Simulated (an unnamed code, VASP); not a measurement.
# Fe (100) in two plane-wave programs, part 2 of 2

Aim: how closely do two programs agree when they are given the same cell, functional and k mesh?  Valence electrons are named where the data sets of a main pair hold unlike numbers.

VASP 6.6.1 and the unnamed code.

So far: Set-up; VASP: band structure, LDA.

**3. The unnamed code: band structure, LDA**

Level of this step: the unnamed code beside VASP: Kohn-Sham DFT, plane waves, LDA (unnamed code).

The unnamed code runs on its default PAW (the set named soft_2) files.

The same cell, functional (in two slightly different forms), mesh and smearing now go to the unnamed code, which takes its cutoff from its data sets.

input.yaml reads:

```yaml
crystal:
  lattice:
    - [2.87, 0.0, 0.0]
    - [0.0, 2.87, 0.0]
    - [0.0, 0.0, 26.61]
  atoms:
    - { symbol: Fe, position: [0.0, 0.0, 0.3382187148], spin: 3.0 }
    - { symbol: Fe, position: [0.5, 0.5, 0.3921458098], spin: 3.0 }
    - { symbol: Fe, position: [0.0, 0.0, 0.4460729049], spin: 3.0 }
    - { symbol: Fe, position: [0.5, 0.5, 0.5], spin: 3.0 }
    - { symbol: Fe, position: [0.0, 0.0, 0.5539270951], spin: 3.0 }
    - { symbol: Fe, position: [0.5, 0.5, 0.6078541902], spin: 3.0 }
    - { symbol: Fe, position: [0.0, 0.0, 0.6617812852], spin: 3.0 }
hamiltonian:
  xc: lda
  pseudopotentials: { kind: paw }
magnetization:
  spin_polarized: true
kpoints:
  mp_grid: { grid: [14, 14, 1] }
  band_path:
    path:
      - [0.5, 0.5, 0.0]
      - [0.46154, 0.46154, 0.0]
      - [0.42308, 0.42308, 0.0]
      - [0.34615, 0.34615, 0.0]
      - [0.30769, 0.30769, 0.0]
      - [0.23077, 0.23077, 0.0]
      - [0.19231, 0.19231, 0.0]
      - [0.15385, 0.15385, 0.0]
      - [0.07692, 0.07692, 0.0]
      - [0.03846, 0.03846, 0.0]
      - [0.0, 0.0, 0.0]
      - [0.0, 0.03846, 0.0]
      - [0.0, 0.07692, 0.0]
      - [0.0, 0.15385, 0.0]
      - [0.0, 0.19231, 0.0]
      - [0.0, 0.26923, 0.0]
      - [0.0, 0.30769, 0.0]
      - [0.0, 0.38462, 0.0]
      - [0.0, 0.42308, 0.0]
      - [0.0, 0.46154, 0.0]
      - [0.0, 0.5, 0.0]
      - [0.03846, 0.5, 0.0]
      - [0.11538, 0.5, 0.0]
      - [0.15385, 0.5, 0.0]
      - [0.19231, 0.5, 0.0]
      - [0.26923, 0.5, 0.0]
      - [0.30769, 0.5, 0.0]
      - [0.38462, 0.5, 0.0]
      - [0.42308, 0.5, 0.0]
      - [0.5, 0.5, 0.0]
    npoints: 1
scf:
  occupations: { method: fermi_dirac, width: 0.1 }
  n_extra_bands: 21
efield:
  axis: 3
  dipole_correction: true
  ramp_width: 0.04
output:
  forces: true
  eigenvalues: true
```

Started as:

```sh
> dft run input.yaml --threads 4 --pin off --max-ram 9216MiB --backend cpu --events-out ev --progress --plain --runs-dir out
```

Numbers of over 12 decimals in the logs are rounded to 6 here.

The program printed:

```text
Warning: the band count 77 (scf.n_extra_bands) hosts the net moment |M| = 21.0000 μB (N_el = 112) but caps the reachable moment at 2·n_bands − N_el = 42.0000 μB, below the 80 bands that the automatic rule leaves for it — a moment growing past the seed, or the majority channel's smearing tail, pins there with fewer empty majority states than that count leaves; raise or omit scf.n_extra_bands unless the cap is intended
scf.n_extra_bands = 21 over 56 filled bands (N_el = 112.0): the run solves 77 bands
Engine: dft, aarch64-unknown-linux-gnu
Pseudopotentials: kind: paw
Pseudopotential: Fe, paw, valence charge 16, recommended cutoff 420 eV (normal), Fe.paw
Functional definition: SPW92
  exchange = slater_x
  correlation = pw_c
Crystal: 7 atoms, lattice volume = 219.184 Å³
Basis set: ecut = 420 eV, 4285 PW (Γ)
Bands: 77, of which v1, the nominal top of the filled ones, is band 56 counted from 1 (55 counted from 0)
Symmetry: 8 space group operations
k-points: 36 of 196
Non-local potential: Fe, projectors of the file, l = 0: 3, l = 1: 2, l = 2: 3, l = 3: 1
PAW form: soft (Blöchl's): semilocal exchange-correlation on the pseudo side does not see the compensation charge
PAW frozen core: Fe, regenerated for the run's functional, and the local potential with it (the file was generated under x = pbe(κ = 0.804, μ = 0.219515), c = pbe(β = 0.066725))
PAW one-centre angular grid: Fe, 590 points (default); XC on 64 Gauss nodes
Initial density: superposition of atomic densities (neutral atoms: chi_scale 0, normalization atom)
Starting moments: Σ|m| = 21 μB on 7 of 7 sites
Initial wavefunctions: pseudopotential atomic-orbital guess
Functional: x = slater, c = lda
SCF iter   1: F=—  HF=-30936.223668 eV  |F-HF|=—  |Δ(HF+E_count)|=         —  Δρ=5.50e-2 (↑5.50e-2 ↓4.72e-2)  dr2=2.48e1  dr2_m=3.32e0  M=17.610 μB ∫|m|=17.753 μB  β_m=1.00  ethr=3.10e-3  p=0.000 e·Å  D=2.19e-13 V/Å  ΔV_dip=-0.00 eV  dr2_dipole=4.24e-8  V_vac-E_F(+/−)=7.74/7.74 eV  ⟨swp⟩=10.3  Hψ=28491  notcnv=0  defer=71
Mixer restart at iter 1: flushing history
efield: sawtooth ramp at fractional position 0.9800 (placed from the atoms, in the widest stretch of the axis that holds none; the zero of the levels goes with the place), width 0.0400; the density the first Hamiltonian is built on has a dipole p = 0.000 e·Å; the dipole correction subtracts the counter field D = 2.19e-13 V/Å, which shifts the + side's vacuum level by -0.00 eV against the − side's; the planar-averaged density in the ramp window peaks in size at 1.5e-5 e/Å³
preconditioner: auto → LDOS  [metal: Δε(μ)=0.017 eV  Ē_g=6.376 eV  σ=0.100 eV  W_gap=0.04  n_scr=56 (ndim 8)  ℏωp=18.8 eV  f_vac=0.553  D(μ)=7.29/eV (n_scr^D=56)]
spin=Collinear: LDOS preconditioning applied to the charge; magnetization (m = ρ↑ − ρ↓) channel mixes plain (no charge-response kernel on spin).
SCF iter   2: F=—  HF=-30931.903532 eV  |F-HF|=—  |Δ(HF+E_count)|=    4.32e0  Δρ=1.75e-2 (↑1.75e-2 ↓8.09e-3)  dr2=3.09e0  dr2_m=1.79e-1  M=17.570 μB ∫|m|=17.955 μB  β_m=0.30  ethr=3.10e-3  p=0.000 e·Å  D=2.25e-5 V/Å  ΔV_dip=-0.00 eV  dr2_dipole=4.08e-8  V_vac-E_F(+/−)=5.65/5.65 eV  ⟨swp⟩=3.4  Hψ=12336  notcnv=0  defer=287
density mixer auto → msr1: a metal under ldos (density of states about μ 2.74 of a free-electron gas's, 56 screened modes)
SCF iter   3: F=—  HF=-30933.374292 eV  |F-HF|=—  |Δ(HF+E_count)|=    1.47e0  Δρ=1.37e-2 (↑1.37e-2 ↓8.29e-3)  dr2=3.81e-1  dr2_m=2.13e-1  M=17.355 μB ∫|m|=17.771 μB  β_m=0.46  ethr=2.76e-3  p=0.000 e·Å  D=8.15e-6 V/Å  ΔV_dip=-0.00 eV  dr2_dipole=1.55e-9  V_vac-E_F(+/−)=4.92/4.92 eV  ⟨swp⟩=2.4  Hψ=7394  notcnv=1  defer=272
SCF iter   4: F=—  HF=-30934.987236 eV  |F-HF|=—  |Δ(HF+E_count)|=    1.61e0  Δρ=9.45e-3 (↑9.45e-3 ↓6.99e-3)  dr2=1.05e-1  dr2_m=1.19e-1  M=17.485 μB ∫|m|=17.907 μB  β_m=0.50  ethr=3.40e-4  p=0.000 e·Å  D=5.70e-7 V/Å  ΔV_dip=-0.00 eV  dr2_dipole=2.85e-9  V_vac-E_F(+/−)=4.39/4.39 eV  ⟨swp⟩=3.0  Hψ=9945  notcnv=0  defer=268
SCF iter   5: F=—  HF=-30935.402880 eV  |F-HF|=—  |Δ(HF+E_count)|=   4.16e-1  Δρ=2.79e-3 (↑2.79e-3 ↓1.40e-3)  dr2=2.10e-2  dr2_m=5.52e-3  M=17.604 μB ∫|m|=18.017 μB  β_m=0.75  ethr=9.34e-5  p=-0.000 e·Å  D=-9.84e-7 V/Å  ΔV_dip=0.00 eV  dr2_dipole=9.86e-11  V_vac-E_F(+/−)=4.44/4.44 eV  ⟨swp⟩=2.3  Hψ=11219  notcnv=0  defer=272
SCF iter   6: F=—  HF=-30935.505504 eV  |F-HF|=—  |Δ(HF+E_count)|=   1.03e-1  Δρ=2.37e-3 (↑2.37e-3 ↓7.72e-4)  dr2=1.34e-2  dr2_m=2.58e-3  M=17.568 μB ∫|m|=18.001 μB  β_m=0.73  ethr=1.87e-5  p=-0.000 e·Å  D=-6.71e-7 V/Å  ΔV_dip=0.00 eV  dr2_dipole=2.26e-9  V_vac-E_F(+/−)=4.32/4.32 eV  ⟨swp⟩=3.1  Hψ=11762  notcnv=0  defer=279
SCF iter   7: F=—  HF=-30935.512872 eV  |F-HF|=—  |Δ(HF+E_count)|=   7.37e-3  Δρ=6.08e-4 (↑5.84e-4 ↓6.08e-4)  dr2=1.42e-3  dr2_m=2.24e-4  M=17.530 μB ∫|m|=17.973 μB  β_m=0.70  ethr=1.20e-5  p=-0.000 e·Å  D=-7.22e-7 V/Å  ΔV_dip=0.00 eV  dr2_dipole=1.40e-9  V_vac-E_F(+/−)=4.26/4.26 eV  ⟨swp⟩=2.1  Hψ=10086  notcnv=0  defer=279
SCF iter   8: F=—  HF=-30935.512544 eV  |F-HF|=—  |Δ(HF+E_count)|=   3.28e-4  Δρ=5.33e-4 (↑5.33e-4 ↓1.94e-4)  dr2=4.55e-4  dr2_m=1.63e-4  M=17.522 μB ∫|m|=17.967 μB  β_m=0.72  ethr=1.27e-6  p=-0.000 e·Å  D=-4.53e-7 V/Å  ΔV_dip=0.00 eV  dr2_dipole=5.27e-10  V_vac-E_F(+/−)=4.25/4.25 eV  ⟨swp⟩=2.6  Hψ=10384  notcnv=0  defer=280
SCF iter   9: F=—  HF=-30935.512553 eV  |F-HF|=—  |Δ(HF+E_count)|=   8.77e-6  Δρ=6.37e-5 (↑6.37e-5 ↓4.86e-5)  dr2=8.43e-6  dr2_m=4.36e-6  M=17.527 μB ∫|m|=17.972 μB  β_m=0.71  ethr=4.06e-7  p=0.000 e·Å  D=5.03e-8 V/Å  ΔV_dip=-0.00 eV  dr2_dipole=1.30e-10  V_vac-E_F(+/−)=4.25/4.25 eV  ⟨swp⟩=2.9  Hψ=9722  notcnv=0  defer=279
[...]
iter 17 met the thresholds in force, and the SCF goes on: an eigenvalue changes by 3.09 meV, over its tolerance of 1.00 meV (output.eigenvalues, Limitations)
SCF iter  17: F=-30935.512552 eV  HF=-30935.512552 eV  |F-HF|=6.80e-9  |Δ(HF+E_count)|=  2.29e-10  Δρ=9.84e-7 (↑5.75e-7 ↓9.84e-7)  dr2=6.92e-9  dr2_m=1.54e-10  M=17.526 μB ∫|m|=17.971 μB  β_m=1.00  ethr=1.00e-12  p=-0.000 e·Å  D=-1.55e-7 V/Å  ΔV_dip=0.00 eV  dr2_dipole=4.55e-12  V_vac-E_F(+/−)=4.25/4.25 eV  ⟨swp⟩=1.4  Hψ=13631  notcnv=0  κ⁻¹=1.0e0(r=1)
iter 18 met the thresholds in force, and the SCF goes on: an eigenvalue changes by 6.19 meV, over its tolerance of 1.00 meV (output.eigenvalues, Limitations)
SCF iter  18: F=-30935.512552 eV  HF=-30935.512552 eV  |F-HF|=1.81e-8  |Δ(HF+E_count)|=  1.89e-10  Δρ=6.47e-7 (↑5.72e-7 ↓6.47e-7)  dr2=1.53e-8  dr2_m=3.62e-11  M=17.526 μB ∫|m|=17.971 μB  β_m=1.00  ethr=1.00e-12  p=0.000 e·Å  D=1.29e-7 V/Å  ΔV_dip=-0.00 eV  dr2_dipole=3.05e-9  V_vac-E_F(+/−)=4.25/4.25 eV  ⟨swp⟩=1.2  Hψ=13240  notcnv=0  κ⁻¹=1.3e-1(r=2)
SCF iter  19: F=-30935.512552 eV  HF=-30935.512552 eV  |F-HF|=2.10e-7  |Δ(HF+E_count)|=  6.91e-10  Δρ=2.17e-6 (↑4.58e-7 ↓2.17e-6)  dr2=1.41e-7  dr2_m=1.89e-9  M=17.526 μB ∫|m|=17.971 μB  β_m=1.00  ethr=1.00e-12  p=0.000 e·Å  D=1.70e-6 V/Å  ΔV_dip=-0.00 eV  dr2_dipole=7.02e-8  V_vac-E_F(+/−)=4.25/4.25 eV  ⟨swp⟩=1.2  Hψ=5579  notcnv=0  κ⁻¹=5.7e-3(r=3)
iter 20 met the thresholds in force, and the SCF goes on: an eigenvalue changes by 10.76 meV, over its tolerance of 1.00 meV (output.eigenvalues, Limitations)
SCF iter  20: F=-30935.512552 eV  HF=-30935.512552 eV  |F-HF|=9.75e-9  |Δ(HF+E_count)|=  7.89e-10  Δρ=8.08e-7 (↑3.55e-7 ↓8.08e-7)  dr2=9.45e-9  dr2_m=2.25e-10  M=17.526 μB ∫|m|=17.971 μB  β_m=1.00  ethr=1.00e-12  p=-0.000 e·Å  D=-4.19e-7 V/Å  ΔV_dip=0.00 eV  dr2_dipole=6.48e-10  V_vac-E_F(+/−)=4.25/4.25 eV  ⟨swp⟩=1.6  Hψ=12881  notcnv=0  κ⁻¹=1.2e-3(r=4)
iter 21 met the thresholds in force, and the SCF goes on: an eigenvalue changes by 8.13 meV, over its tolerance of 1.00 meV (output.eigenvalues, Limitations)
SCF iter  21: F=-30935.512552 eV  HF=-30935.512552 eV  |F-HF|=4.94e-9  |Δ(HF+E_count)|=  1.78e-10  Δρ=4.82e-7 (↑3.52e-7 ↓4.82e-7)  dr2=4.96e-9  dr2_m=8.05e-11  M=17.526 μB ∫|m|=17.971 μB  β_m=1.00  ethr=1.00e-12  p=-0.000 e·Å  D=-2.98e-7 V/Å  ΔV_dip=0.00 eV  dr2_dipole=6.42e-11  V_vac-E_F(+/−)=4.25/4.25 eV  ⟨swp⟩=1.2  Hψ=12089  notcnv=0  κ⁻¹=4.9e-4(r=5)
SCF iter  22: F=-30935.512552 eV  HF=-30935.512552 eV  |F-HF|=1.20e-10  |Δ(HF+E_count)|=  1.09e-10  Δρ=8.71e-8 (↑4.01e-8 ↓8.71e-8)  dr2=5.43e-11  dr2_m=1.37e-12  M=17.526 μB ∫|m|=17.971 μB  ethr=1.00e-12  p=0.000 e·Å  D=2.35e-9 V/Å  ΔV_dip=-0.00 eV  dr2_dipole=1.41e-12  V_vac-E_F(+/−)=4.25/4.25 eV  ⟨swp⟩=1.3  Hψ=12430  notcnv=0
SCF 1 converged in 22 iterations: F = -30935.512552 eV  dr2 = 5.43e-11
  greatest PAW one-centre occupation: 1.004 electrons in one spin orbital (limit 2), on the Fe atom at site 0 (counted from 0), in its partial waves of l = 1
NSCF: frozen V_eff on 30 k-points
efield: sawtooth ramp at fractional position 0.9800 (kept from the solve that this one continues, or follows in the run), width 0.0400; the density the first Hamiltonian is built on has a dipole p = 0.000 e·Å; the dipole correction subtracts the counter field D = 2.35e-9 V/Å, which shifts the + side's vacuum level by -0.00 eV against the − side's; the planar-averaged density in the ramp window peaks in size at 1.4e-5 e/Å³
SCF converged after 22 iterations
an eigenvalue changed by more than its tolerance at an iteration that met the thresholds in force, so the SCF went on 6 times, its first undamped step at iteration 16: the last check found none over its tolerance
Magnetization: 17.5259 μB (64.7629 up, 47.2371 down)
Absolute magnetization: 17.9709 μB (∫|ρ↑−ρ↓|, with the PAW one-centre terms)
Spin contamination: 0.2159 ħ² per cell (⟨S²⟩ above its minimum at these occupations)
Per-site moments (μB) at R_I (Å): [(2.899460, 1.025266), (2.302004, 1.025266), (2.336815, 1.025266), (2.214646, 1.025266), (2.336815, 1.025266), (2.302004, 1.025266), (2.899459, 1.025266)]
Free energy (F): -30935.512552 eV
Harris-Foulkes:  -30935.512552 eV  (|F-HF|=1.20e-10)
Internal energy: -30935.232353 eV  (E = F + TS)
E sigma→0 (E₀):  -30935.372453 eV
Entropy (-TS):   -0.280199 eV (-40.028 meV/atom)
Fermi energy:    4.025560 eV
Dipole field:    D = -0.000002 V/Å  (p = -0.000002 e·Å, saw-weighted, corrected)
Work function:   Φ+ = 4.2467 eV   Φ− = 4.2467 eV
Levels:          The Fermi level and band energies are counted from a zero that moves with the ramp; work functions are not
--- Per-component energies (eV) ---
  E_band       = -3077.546928
  E_kinetic    = 2439.652906
  E_local      = -253382.670500  (includes V_loc(G=0)·N_el)
  E_nonlocal   = 1574.353018
  E_hartree    = 124721.793941
  E_xc         = -809.698266
  E_vxc        = -1047.784642  (∫ρ·V_xc dr)
  E_paw        = -9148.326046  (= ΣΔE_a)
  E_vpaw       = -2104.691497  (= ΣTr[D̂ρ^β])
  E_aug_tail   = 0.005407  (compensation charges beyond the density's cutoff)
  E_efield     = 0.000000  (sawtooth field / dipole correction)
  E_vefield    = 0.000000  (∫n·V_field dr)
  E_ewald      = 103666.846438
  E_core_change = 2.810750  (= ΣΔE_core)
  E_smearing   = -0.280199  (= −TS)
  E_closure    = 0.000000  (closes the sum)
  Σ components = -30935.512552   (vs F -30935.512552, Δ=0.00e0)
--- Forces (eV/Å), atoms counted from 1 ---
  atom   1  Fe    -0.00000000     0.00000000     1.23429299
  atom   2  Fe    -0.00000000     0.00000000    -0.21832459
  atom   3  Fe    -0.00000000     0.00000000     0.14931606
  atom   4  Fe     0.00000000     0.00000000     0.00000102
  atom   5  Fe     0.00000000     0.00000000    -0.14931575
  atom   6  Fe     0.00000000     0.00000000     0.21832497
  atom   7  Fe     0.00000000     0.00000000    -1.23429371
  max |Σ_I F_I| component: 9.87e-7 eV/Å
--- Band table (eV; the first three rows and the last of 72) ---
  k-point 0 ↑: bands = [... 52 lower, 2.2547, 2.4074, 2.5788, 2.5788, 2.6632, 2.8814, 3.1456, 3.2066, ... 17 higher]
  k-point 1 ↑: bands = [... 52 lower, 2.3627, 2.3823, 2.4692, 2.5794, 2.8721, 2.8920, 3.0157, 3.1237, ... 17 higher]
  k-point 2 ↑: bands = [... 52 lower, 2.4279, 2.5408, 2.5721, 2.6275, 2.8873, 2.9503, 2.9990, 3.0015, ... 17 higher]
  k-point 35 ↓: bands = [... 52 lower, 5.5517, 5.6171, 5.7073, 5.7210, 5.7257, 5.7325, 5.7413, 5.7440, ... 17 higher]
```

Wall time 2.4 min (4 threads of Arm Neoverse V1, shared host); peak memory 1.1 GiB.

The column dr2 measures how far the density is from self-consistency, as an energy; F and HF (Harris–Foulkes) agree once it is small.

**4. Side by side**

Known differences besides the potentials themselves: the two LDA forms differ slightly; the data sets hold 112 valence electrons in the unnamed code (on its default PAW (the set named soft_2) files) and 56 in VASP; the cutoff is 420 eV in the unnamed code and 300 eV in VASP (PREC = Normal); VASP's log shows a relativistic correction to its local exchange, the unnamed code's none; site moments are counted in spheres of each program's own size. Total energies have different zeros and are not compared.

Compared:

```csv
quantity,unnamed code,VASP,difference
total moment (μB),17.53,17.18,+0.35
moment on Fe1 (μB),2.90,2.87,+0.03
moment on Fe7 (μB),2.90,2.87,+0.03
moment on Fe5 (μB),2.34,2.25,+0.09
moment on Fe3 (μB),2.34,2.25,+0.09
moment on Fe6 (μB),2.30,2.21,+0.09
moment on Fe2 (μB),2.30,2.21,+0.09
moment on Fe4 (μB),2.21,2.12,+0.09
"work function, lower of the two faces (eV)",4.25,4.27,-0.03
"work function, higher of the two faces (eV)",4.25,4.27,-0.03
```

Forces (eV/Å; atoms numbered as in POSCAR):

```csv
atom,"unnamed code x, y, z","VASP x, y, z"
Fe1,"0.000, 0.000, 1.234","0.000, 0.000, 1.277"
Fe2,"0.000, 0.000, -0.218","0.000, 0.000, -0.214"
Fe3,"0.000, 0.000, 0.149","0.000, 0.000, 0.147"
Fe4,"0.000, 0.000, 0.000","0.000, 0.000, 0.000"
Fe5,"0.000, 0.000, -0.149","0.000, 0.000, -0.147"
Fe6,"0.000, 0.000, 0.218","0.000, 0.000, 0.214"
Fe7,"0.000, 0.000, -1.234","0.000, 0.000, -1.277"
```

The forces differ by 13 meV/Å r.m.s., which is 3.3 % of the r.m.s. force of 0.402 eV/Å (both taken over all components). VASP's log warns that it found no field-free region in the vacuum, so its work functions are uncertain. Where the cell holds vacuum, a pressure given here is an average over it and none of the material.

**5. Other set-ups**

Further runs change the set-up of one program: the unnamed code's method, potentials or start, or VASP's data sets, cutoff or form of LDA. The table gives the unnamed code less VASP for each quantity, since a change that brings one quantity closer may part another.

```csv
run,r.m.s. force difference (meV/Å),total moment (μB),"work function, lower of the two faces (eV)","work function, higher of the two faces (eV)"
as above,13,0.35,-0.026,-0.026
cores kept as stored,14,0.35,-0.027,-0.026
The unnamed code's larger PAW set (cutoff 950 eV),13,0.34,-0.028,-0.028
norm-conserving potentials (cutoff 1225 eV),27,0.76,-0.054,-0.054
```

Wall times of the further runs, in the table's order: the unnamed code 2.8 min, the unnamed code 10 min and the unnamed code 8.8 min, on 4 threads of Arm Neoverse V1, shared host.

**6. Results**

| Property | Result |
| --- | --- |
| r.m.s. force difference (band structure, LDA) | 3.3 % of the r.m.s. force |

In words: The r.m.s. force difference is 3.3 % of the r.m.s. force (band structure, LDA), beyond the 3 % picked in this series as the mark of a large difference. The data sets hold unlike numbers of valence electrons (112 in the unnamed code and 56 in VASP), so part of the differences may come from the potentials. Band structure, LDA, norm-conserving potentials (cutoff 1225 eV): r.m.s. force difference goes from 13 to 27 meV/Å; the difference in total moment goes from 0.35 to 0.76 μB; the difference in work function, lower of the two faces goes from -0.026 to -0.054 eV; the difference in work function, higher of the two faces goes from -0.026 to -0.054 eV. How closely two codes agree says nothing of how well the functional describes the real material.

[Lines on the potential files, build, host, timing and source positions are cut from VASP's logs without a mark.]

[Logs are printed without paths, hosts, clocks, repeated set-up lines and the standing remarks that a program may print on its own settings, such as how far it seeks lower states.]

[Hosts, paths, dates, database ids (printed as entryN), source tags and the programs' standing remarks are cut or masked in the printed files.]

[VASP runs that did not converge can be left out without a line of their own.]
